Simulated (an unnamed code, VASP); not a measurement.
# BP in two plane-wave programs, part 2 of 2

Aim: how closely do two programs agree when they are given the same cell, functional and k mesh? The cell is taken from a series of runs on this material, whose earlier steps may have relaxed, scaled, displaced or heated it; both programs get it as it stands.

VASP 6.6.1 and the unnamed code.

So far: The starting structure; VASP: dielectric response, r2SCAN.

**3. The unnamed code: dielectric response, r2SCAN**

Level of this step: the unnamed code beside VASP: Kohn-Sham DFT, plane waves, r2SCAN (unnamed code).

The unnamed code runs on its default PAW (the set named soft_2) files.

The same cell, functional and mesh now go to the unnamed code, which takes its cutoff from its data sets.

Contents of input.yaml:

```yaml
crystal:
  lattice:
    - [0.0, 2.269, 2.269]
    - [2.269, 0.0, 2.269]
    - [2.269, 2.269, 0.0]
  atoms:
    - { symbol: P, position: [0.75, 0.75, 0.75] }
    - { symbol: B, position: [0.0, 0.0, 0.0] }
kpoints:
  mp_grid: { grid: [8, 8, 8] }
scf:
  occupations: { method: fixed }
hamiltonian:
  xc: r2scan
  pseudopotentials: { kind: paw }
dielectric: {}
```

On the command line:

```sh
> dft run input.yaml --threads 2 --pin off --max-ram 5120MiB --backend cpu --events-out ev --progress --plain --runs-dir out
```

Numbers of over 12 decimals in the logs are rounded to 6 here.

The program printed:

```text
Engine: dft, aarch64-unknown-linux-gnu
Pseudopotentials: kind: paw
Pseudopotential: P, paw, valence charge 5, recommended cutoff 500 eV (meta_gga), P.paw
Pseudopotential: B, paw, valence charge 3, recommended cutoff 500 eV (meta_gga), B.paw
Functional definition: r2SCAN
  parameter k0 = 0.174
  parameter k1 = 0.065
  parameter a1 = 4.9479
  exchange = r2scan_x(k0 = k0, k1 = k1, a1 = a1)
  correlation = r2scan_c
Crystal: 2 atoms, lattice volume = 23.363 Å³
Basis set: ecut = 500 eV, 609 PW (Γ), exchange–correlation on 96×96×96 points (64 copies of the dense FFT grid, shifted against one another)
Bands: 8, of which v1, the nominal top of the filled ones, is band 4 counted from 1 (3 counted from 0)
Symmetry: 24 space group operations
k-points: 95 of 512 (irreducible under 4 space group operations, time reversal used)
Non-local potential: P, projectors of the file, l = 0: 2, l = 1: 2, l = 2: 2
Non-local potential: B, projectors of the file, l = 0: 2, l = 1: 2, l = 2: 1
PAW form: soft (Blöchl's): semilocal exchange-correlation on the pseudo side does not see the compensation charge
PAW frozen core: P, regenerated for the run's functional (the file was generated under x = pbe(κ = 0.804, μ = 0.219515), c = pbe(β = 0.066725))
PAW frozen core: B, regenerated for the run's functional (the file was generated under x = pbe(κ = 0.804, μ = 0.219515), c = pbe(β = 0.066725))
PAW one-centre angular grid: P, 302 points (default); XC on 160 Gauss nodes
PAW one-centre angular grid: B, 302 points (default); XC on 160 Gauss nodes
Initial density: superposition of atomic densities (neutral atoms: chi_scale 0, normalization atom), corrected by the library's trained network
Initial wavefunctions: pseudopotential atomic-orbital guess
Functional: x = r2scan, c = r2scan; τ floored in thin density (d = 2e-4 eV/Å³)
SCF iter   1: F=—  HF=-916.649323 eV  |F-HF|=—  |Δ(HF+E_count)|=         —  Δρ=4.41e-3  dr2=2.27e-3  dr2_τ=1.31e-1  ethr=1.77e-3  ⟨swp⟩=5.1  Hψ=5610  notcnv=0  defer=182
preconditioner: auto → none  [insulator: Δε(μ)=1.402 eV  Ē_g=13.611 eV  n_scr=0 (ndim 8)  ℏωp=21.7 eV  f_vac=0.000  ε∞_Penn≈3.5]
SCF iter   2: F=—  HF=-916.685208 eV  |F-HF|=—  |Δ(HF+E_count)|=   3.59e-2  Δρ=2.94e-3  dr2=9.37e-4  dr2_τ=3.89e-5  ethr=2.84e-5  ⟨swp⟩=3.0  Hψ=2263  notcnv=0  defer=181
SCF iter   3: F=—  HF=-916.685358 eV  |F-HF|=—  |Δ(HF+E_count)|=   1.50e-4  Δρ=9.61e-4  dr2=2.44e-4  dr2_τ=1.67e-5  ethr=1.17e-5  ⟨swp⟩=2.9  Hψ=1333  notcnv=0  defer=179
SCF iter   4: F=—  HF=-916.685295 eV  |F-HF|=—  |Δ(HF+E_count)|=   6.35e-5  Δρ=2.89e-4  dr2=1.08e-5  dr2_τ=6.94e-7  ethr=3.04e-6  ⟨swp⟩=2.6  Hψ=1175  notcnv=0  defer=182
SCF iter   5: F=—  HF=-916.685296 eV  |F-HF|=—  |Δ(HF+E_count)|=   1.29e-6  Δρ=4.98e-5  dr2=2.62e-7  dr2_τ=2.75e-8  ethr=1.35e-7  ⟨swp⟩=2.2  Hψ=1132  notcnv=0  defer=164
SCF iter   6: F=—  HF=-916.685296 eV  |F-HF|=—  |Δ(HF+E_count)|=   4.62e-7  Δρ=7.40e-6  dr2=5.45e-9  dr2_τ=4.76e-10  ethr=3.28e-9  ⟨swp⟩=2.0  Hψ=1136  notcnv=0  defer=162
SCF iter   7: F=—  HF=-916.685296 eV  |F-HF|=—  |Δ(HF+E_count)|=   5.67e-9  Δρ=2.89e-6  dr2=9.25e-10  dr2_τ=3.70e-11  ethr=6.82e-11  ⟨swp⟩=2.0  Hψ=1140  notcnv=0  defer=162
SCF iter   8: F=-916.685296 eV  HF=-916.685296 eV  |F-HF|=1.19e-11  |Δ(HF+E_count)|=  5.62e-10  Δρ=5.51e-7  dr2=3.56e-11  dr2_τ=1.15e-12  ethr=1.25e-12  ⟨swp⟩=4.8  Hψ=4616  notcnv=0
SCF 1 converged in 8 iterations: F = -916.685296 eV  dr2 = 3.56e-11
  greatest PAW one-centre occupation: 0.773 electrons in one spin orbital (limit 2), on the P atom at site 0 (counted from 0), in its partial waves of l = 0
DFPT response loops at Γ: preconditioner auto → none (the input reference at scf.mixing.eps_inf says where Resta's filter doesn't serve); β = 0.50; Broyden in place of MSR1
── the response to a field inside a basis, on 8×8×8 k-points: an SCF that follows is theirs, and a resumed run solves both again ──
Bands: 5, of which v1, the nominal top of the filled ones, is band 4 counted from 1 (3 counted from 0)
k-points: 60 of 512 (irreducible under 6 space group operations, time reversal used)
Initial density: handed on by an earlier stage of this run
Initial wavefunctions: pseudopotential atomic-orbital guess (no wavefunctions were taken with the density)
Eigensolver: Dense (60 Hₖ)
SCF iter   1: F=—  HF=-916.686239 eV  |F-HF|=—  |Δ(HF+E_count)|=         —  Δρ=1.04e-4  dr2=1.54e-6  dr2_τ=3.48e-7  ethr=1.00e-1
preconditioner: auto → none  [insulator: Δε(μ)=1.764 eV  Ē_g=10.528 eV  n_scr=0 (ndim 8)  ℏωp=21.7 eV  f_vac=0.000  ε∞_Penn≈5.3]
SCF iter   2: F=—  HF=-916.686240 eV  |F-HF|=—  |Δ(HF+E_count)|=   4.39e-7  Δρ=4.90e-5  dr2=2.34e-7  dr2_τ=7.67e-8  ethr=1.92e-8
SCF iter   3: F=-916.686240 eV  HF=-916.686240 eV  |F-HF|=1.78e-8  |Δ(HF+E_count)|=   1.72e-7  Δρ=1.15e-5  dr2=1.10e-8  dr2_τ=3.70e-9  ethr=2.92e-9
SCF 1 converged in 3 iterations: F = -916.686240 eV  dr2 = 1.10e-8
DFPT response loops at Γ: mixed as the last ones told, above
SCF converged after 8 iterations
Free energy (F): -916.685296 eV
Harris-Foulkes:  -916.685296 eV  (|F-HF|=1.19e-11)
Internal energy: -916.685296 eV  (E = F + TS)
E sigma→0 (E₀):  -916.685296 eV
Fermi energy:    9.235080 eV
--- Per-component energies (eV) ---
  E_band       = 19.087179
  E_kinetic    = 121.453165
  E_local      = -66.827540  (includes V_loc(G=0)·N_el)
  E_nonlocal   = 44.153363
  E_hartree    = 17.053831
  E_xc         = -91.086883
  E_vxc        = -108.113116  (∫ρ·V_xc dr)
  E_paw        = -655.830429  (= ΣΔE_a)
  E_vpaw       = -10.618917  (= ΣTr[D̂ρ^β])
  E_aug_tail   = -0.000001  (compensation charges beyond the density's cutoff)
  E_vtau       = 4.932565  (kinetic-family band-sum trace: ∫τ·v_τ [+ j·A + Jᵃ·Aᵃ] dr)
  E_ewald      = -285.491518
  E_core_change = -0.109284  (= ΣΔE_core)
  E_smearing   = -0.000000  (= −TS)
  E_closure    = 0.000000  (closes the sum)
  Σ components = -916.685296   (vs F -916.685296, Δ=0.00e0)
--- Band table (eV; the first three rows and the last of 95) ---
  k-point 0: bands = ["-7.0419", "9.2351", "9.2351", "9.2351", "12.8350", "12.8350", "12.8350", "17.2150"]
  k-point 1: bands = ["-6.7465", "7.2758", "8.7794", "8.7794", "13.4454", "13.4653", "13.4653", "18.0384"]
  k-point 2: bands = ["-5.8801", "4.1248", "8.0463", "8.0463", "13.5561", "14.2819", "14.2819", "19.5948"]
  k-point 94: bands = ["-1.5958", "0.6081", "3.2968", "3.4992", "14.9784", "16.3977", "17.0172", "17.1127"]
--- Dielectric response (ions clamped): 3 representative field directions + reference, inside a basis on a mesh of 512 k-points (Σ response iterations 12) ---
  ε∞ (high-frequency dielectric tensor):
        8.742661     0.000000    -0.000000
        0.000000     8.742661     0.000000
       -0.000000     0.000000     8.742661
  Born effective charges Z* (e; rows j = field, columns β = displacement):
    site 0:
         0.45964   -0.00000    0.00000
        -0.00000    0.45964    0.00000
        -0.00000   -0.00000    0.45964
    site 1:
        -0.45964    0.00000   -0.00000
         0.00000   -0.45964   -0.00000
         0.00000    0.00000   -0.45964
  Z* charge neutrality: 9.818e-5 e pre-enforcement
  solved inside a basis spanned on kpoints, on 8×8×8 k-points, its susceptibility summed on 12×12×12: ε∞ is read to err by 2.9e-2, Z* by 5.5e-3 e (field_mesh: kpoints solves on kpoints); Z* is corrected for what the basis lacks
```

Run time: 16 s. Hardware: 2 threads of Arm Neoverse V1, shared host.

**4. Comparison**

Known differences besides the potentials themselves: VASP keeps PBE cores, the unnamed code makes them for the functional; fixed occupations in the unnamed code, narrow Gaussian smearing in VASP; VASP's response is taken on the typed mesh, the unnamed code refines its own for the field response alone; the cutoff is 500 eV in the unnamed code and 460 eV in VASP; VASP takes ε∞ from a finite field, the unnamed code from linear response. Total energies have different zeros and are not compared.

Both answers:

```tsv
quantity	unnamed code	VASP	difference
ε∞ xx	8.74	8.63	+1.25 %
ε∞ yy	8.74	8.63	+1.25 %
ε∞ zz	8.74	8.63	+1.25 %
```

**5. Outcome**

```
difference in ε∞ xx (dielectric response, r2SCAN) : 1.3 %
```

In words: The difference in ε∞ xx is 1.3 % (dielectric response, r2SCAN), within the 5 % picked in this series as the mark of a large difference. Such differences can come from data sets, numerical settings and the points named under the comparisons, not from the functional's error against experiment.

**Rerun: the field's strength, and how tightly its response was converged**

The run discussed here is from an earlier part, so its input isn't shown above.

The log of VASP's dielectric run of BP at r2SCAN has this warning:

```text
 -----------------------------------------------------------------------------
|                                                                             |
|           W    W    AA    RRRRR   N    N  II  N    N   GGGG   !!!           |
|           W    W   A  A   R    R  NN   N  II  NN   N  G    G  !!!           |
|           W    W  A    A  R    R  N N  N  II  N N  N  G       !!!           |
|           W WW W  AAAAAA  RRRRR   N  N N  II  N  N N  G  GGG   !            |
|           WW  WW  A    A  R   R   N   NN  II  N   NN  G    G                |
|           W    W  A    A  R    R  N    N  II  N    N   GGGG   !!!           |
|                                                                             |
|     One or more components of EFIELD_PEAD are too large for comfort. In     |
|     all probability, you are too near to the onset of Zener tunneling.      |
|                                                                             |
|          e |E dot A_1| =  0.00000 > 1/10, E_g/N_1 =  0.01846                |
|          e |E dot A_2| =  0.02269 > 1/10, E_g/N_2 =  0.01846                |
|          e |E dot A_3| =  0.02269 > 1/10, E_g/N_3 =  0.01846                |
|                                                                             |
|     Possible SOLUTIONS:                                                     |
|      ) Choose a smaller electric field.                                     |
|      ) Use a less dense grid of k-points.                                   |
|                                                                             |
 -----------------------------------------------------------------------------
```

A finite field only has a stable state while its potential drop over the cells that the k mesh samples stays well below the gap. This field is past VASP's margin for that.

The rerun applies a weaker field. A weak field changes the energy so little that EDIFF has to be far tighter too. Changes to INCAR:

```diff
-EDIFF = 1E-08
+EDIFF = 1E-11
-NELM = 120
+NELM = 500
+EFIELD_PEAD = 0.002 0.002 0.002
```

Before and after:

| run | field (eV/Å) | ε∞ xx |
| --- | --- | --- |
| first run | 0.01 | 8.634 |
| tighter thresholds | 0.01 | 8.620 |
| test | 0.004 | 8.619 |
| rerun | 0.002 | 8.618 |

The last two rows agree within 0.001 in ε∞, so these results are converged in this setting to about that. The warning on the field is gone from the rerun's log. The first run was on 2 MPI ranks of Intel Xeon Platinum 8259CL at 2.50GHz (Skylake/Cascade Lake), shared host. The new runs used another build of VASP 6.6.1, on 4 MPI ranks of AMD EPYC (Zen 3) in a virtual machine, shared host.

ε∞ xx goes from 8.634 to 8.618 (-0.2 %). The second row already has most of that change, so it comes mainly from how the first run was converged. The other numbers above are still those of the first settings.

Beside the unnamed code, whose run is unchanged (differences are the unnamed code less VASP):

| quantity | unnamed code | VASP, first | VASP, rerun | difference, first | difference, rerun |
| --- | --- | --- | --- | --- | --- |
| ε∞ xx | 8.743 | 8.634 | 8.618 | +0.108 | +0.124 |

[Lines on the potential files, build, host, timing and source positions are cut from VASP's logs without a mark.]

[Logs are printed without paths, hosts, clocks, repeated set-up lines and the standing remarks that a program may print on its own settings, such as how far it seeks lower states.]

[Hosts, paths, dates, database ids (printed as entryN), source tags and the programs' standing remarks are cut or masked in the printed files.]
